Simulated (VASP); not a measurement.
# WS2 (Tungstenite): quasiparticle gap against volume ratio, fitted and tested on a withheld row

The database entry behind the starting cell differs from later determinations by our own check (an axis about 1.4 % long against later determinations), so it need not match the best structure at ambient conditions.

System: WS2 (Tungstenite), 2 W and 4 S in the cell, space group P6_3/mmc. From the study “G0W0 gap of WS2 (Tungstenite) against strain”.

Method: GW series: G0W0 on PBE; plane waves and PAW (VASP 6.6.1). A straight line through gap against the logarithm of the volume has a slope of +0.96 eV for G0W0 and +0.80 eV for PBE, which is 17 % shallower; it misses the G0W0 points by up to 4 meV. A parabola through the other points puts the gap at ratio 1.03 at 1.601 eV, against 1.601 eV computed; left out in turn, the inner points are missed by up to 0 meV. Spin-orbit coupling is left out; with W in the cell it can split or shift band edges, by an amount that depends on which atoms form them and isn't tested here. Those values are in doubt.

Results; the value marked ? is withheld:

```
volume ratio  quasiparticle gap (eV)
        0.94                  1.5071
        0.97                  1.5442
           1                       ?
        1.03                  1.6013
        1.06                  1.6226
```

Fit the rows given and predict the quasiparticle gap at volume ratio = 1.

**Law.** While the same band edges bound the gap, it moves smoothly with the deformation; a parabola in u = ln(V/1) holds the slope and its change. In symbols, E_g = c0 + c1 u + c2 u², with quasiparticle gap in eV.

**Fit.** Least squares on 4 rows gives c0 = 1.57538, c1 = 0.95187 and c2 = -2.44061.

```
volume ratio          u  computed      fit  computed − fit
        0.94  -0.061875    1.5071  1.50714        -0.00004
        0.97  -0.030459    1.5442  1.54412         0.00008
        1.03   0.029559    1.6013  1.60138        -0.00008
        1.06   0.058269    1.6226  1.62256         0.00004
```

The slope at u = 0 is 0.952 eV per unit of ln V, the volume deformation potential of the gap.

**Prediction.** At volume ratio = 1, u = 0, so the law predicts 1.57538 eV. The computed value is 1.5755 eV, 0.00012 above the prediction (under 0.1 % of it). The row lies between fitted rows, so this is an interpolation.

Wall times in the study that this comes from, which may hold more runs than are used here (VASP, PBE, WS2, 6 atoms), all on 8 MPI ranks of Intel Xeon Platinum 8259CL at 2.50GHz (Skylake/Cascade Lake), shared host:

| run | k-mesh | cutoff | bands | screening cutoff | runs | wall time |
| --- | --- | --- | --- | --- | --- | --- |
| relaxation of atoms | 7×7×2 | 400 eV | – | – | 1 | 17 s |
| SCF and bands | 6×6×1 | 340 eV | – | – | 1 | 41 s |
| empty bands | 6×6×1 | 340 eV | – | – | 5 | 14 to 17 s each |
| G0W0 | 6×6×1 | 340 eV | 328 | 120 eV | 5 | 3.1 to 3.3 min each |
| SCF | 6×6×1 | 340 eV | – | – | 4 | 11 to 12 s each |

Each time is that of one step. Some steps read the files of earlier runs, which need not all be listed here.

## Going back to the frequency grid

One thing was left open. The log of the run of G0W0 on PBE for WS2 with 328 bands and a gap of 1.623 eV says:

```text
 -----------------------------------------------------------------------------
|                                                                             |
|           W    W    AA    RRRRR   N    N  II  N    N   GGGG   !!!           |
|           W    W   A  A   R    R  NN   N  II  NN   N  G    G  !!!           |
|           W    W  A    A  R    R  N N  N  II  N N  N  G       !!!           |
|           W WW W  AAAAAA  RRRRR   N  N N  II  N  N N  G  GGG   !            |
|           WW  WW  A    A  R   R   N   NN  II  N   NN  G    G                |
|           W    W  A    A  R    R  N    N  II  N    N   GGGG   !!!           |
|                                                                             |
|     Automatic setting of frequency mesh for GW failed. Frequency mesh       |
|     properly not suitable for determining QP energies. Consider             |
|     increasing number of kpoints.                                           |
|                                                                             |
 -----------------------------------------------------------------------------
```

The input set NOMEGA = 48 and nothing else about the grid, which reaches 418 eV with a spacing of 0.98 eV near 10 eV. Its first step, 1.12 eV, is too large beside a starting gap of 1.08 eV. The warning suggests more k points, but the grid itself can be refined on the same mesh. Unless CSHIFT is set, fewer frequencies also mean a wider broadening of the response, and a wide broadening shifts the quasiparticle levels.

The cure is more frequencies, with the end of the grid's dense part (OMEGAMAX) set by hand. CSHIFT is fixed as well, or the broadening would change with every grid. After a fresh ground state and empty bands, the GW step runs with these changes:

```diff
-NOMEGA = 48
+NOMEGA = 384
+MAXMEM = 1400
+OMEGAMAX = 30
+CSHIFT = 0.2
```

MAXMEM only caps each rank's memory. Started by `mpirun -np 8 vasp_std`, it gives these band edges in OUTCAR:

```text
 k-point   1 :       0.0000    0.0000    0.0000
  band No.  KS-energies  QP-energies   sigma(KS)   V_xc(KS)     V^pw_x(r,r')   Z            occupation Imag(sigma)
    ...
     26       6.7171       6.6272     -15.2285     -15.1081     -15.7548       0.7470       2.0000       0.0163
    ...
 k-point   5 :       0.1667    0.1667    0.0000
  band No.  KS-energies  QP-energies   sigma(KS)   V_xc(KS)     V^pw_x(r,r')   Z            occupation Imag(sigma)
    ...
     27       7.7986       8.0721     -13.5060     -13.8690      -9.8588       0.7536       0.0000      -0.0377
```

All runs of the test:

| run | NOMEGA | OMEGAMAX (eV) | CSHIFT (eV) | spacing near 10 eV (eV) | grid warning | gap (eV) | wall time |
| --- | --- | --- | --- | --- | --- | --- | --- |
| first run | 48 | default | default | 0.98 | yes | 1.623 | 3.2 min |
| the same again | 48 | default | default | 0.98 | yes | 1.623 | 2.4 min |
| test | 192 | 30 | 0.4 | 0.31 | no | 1.459 | 2.6 min |
| test | 192 | 30 | 0.2 | 0.31 | no | 1.450 | 3.1 min |
| rerun | 384 | 30 | 0.2 | 0.15 | no | 1.445 | 3.3 min |

Doubling the grid from 192 to 384 points moves the gap by 5 meV, and the warning is gone. Halving the broadening from 0.4 to 0.2 eV moves it by 9 meV. That leaves about 0.02 eV of doubt from the frequency integration. The first run was on 8 MPI ranks of Intel Xeon Platinum 8259CL at 2.50GHz (Skylake/Cascade Lake), shared host. The new runs used another build of VASP 6.6.1, on 8 MPI ranks of AMD EPYC (Zen 4) in a virtual machine, shared host.

Each of these GW runs was repeated in this way:

| run | first gap (eV) | rerun (eV) | change (eV) | NOMEGA | last doubling (eV) | wall time, on various hosts |
| --- | --- | --- | --- | --- | --- | --- |
| G0W0 on PBE, first cell vector 3.180 Å, third cell vector 12.500 Å | 1.576 | 1.412 | -0.164 | 48 → 384 | -0.005 | 3.3 min (8 ranks) → 4.4 min (8 ranks) |
| G0W0 on PBE, first cell vector 3.115 Å, third cell vector 12.245 Å | 1.507 | 1.356 | -0.151 | 48 → 384 | -0.001 | 3.2 min (8 ranks) → 3.7 min (8 ranks) |
| G0W0 on PBE, first cell vector 3.148 Å, third cell vector 12.374 Å | 1.544 | 1.387 | -0.157 | 48 → 384 | -0.005 | 3.1 min (8 ranks) → 4 min (8 ranks) |
| G0W0 on PBE, first cell vector 3.211 Å, third cell vector 12.624 Å | 1.601 | 1.430 | -0.171 | 48 → 384 | -0.005 | 3.2 min (8 ranks) → 3.5 min (8 ranks) |
| G0W0 on PBE, first cell vector 3.242 Å, third cell vector 12.745 Å | 1.623 | 1.445 | -0.178 | 48 → 384 | -0.005 | 3.2 min (8 ranks) → 3.3 min (8 ranks) |

The coarse grids put every gap too high, by 0.15 to 0.18 eV. The reruns' values replace them. Differences between these gaps change by up to 0.027 eV. Any other number above that rests on the quasiparticle levels is still that of the coarse grid. Convergence in the bands, the response cutoff and the k mesh is a separate matter, which this test doesn't settle.

[Lines on the potential files, build, host, timing and source positions are cut from VASP's logs without a mark.]

[Logs are printed without paths, hosts, clocks, repeated set-up lines and the standing remarks that a program may print on its own settings, such as how far it seeks lower states.]

[Hosts, paths, dates, database ids (printed as entryN), source tags and the programs' standing remarks are cut or masked in the printed files.]

[Pressures printed for these runs are not shown converged in the cutoff: they can be off by several GPa and have the wrong sign.]

[In band tables of VASP the shares of atoms and orbitals are scaled to a sum of 1 inside the atoms' spheres.]
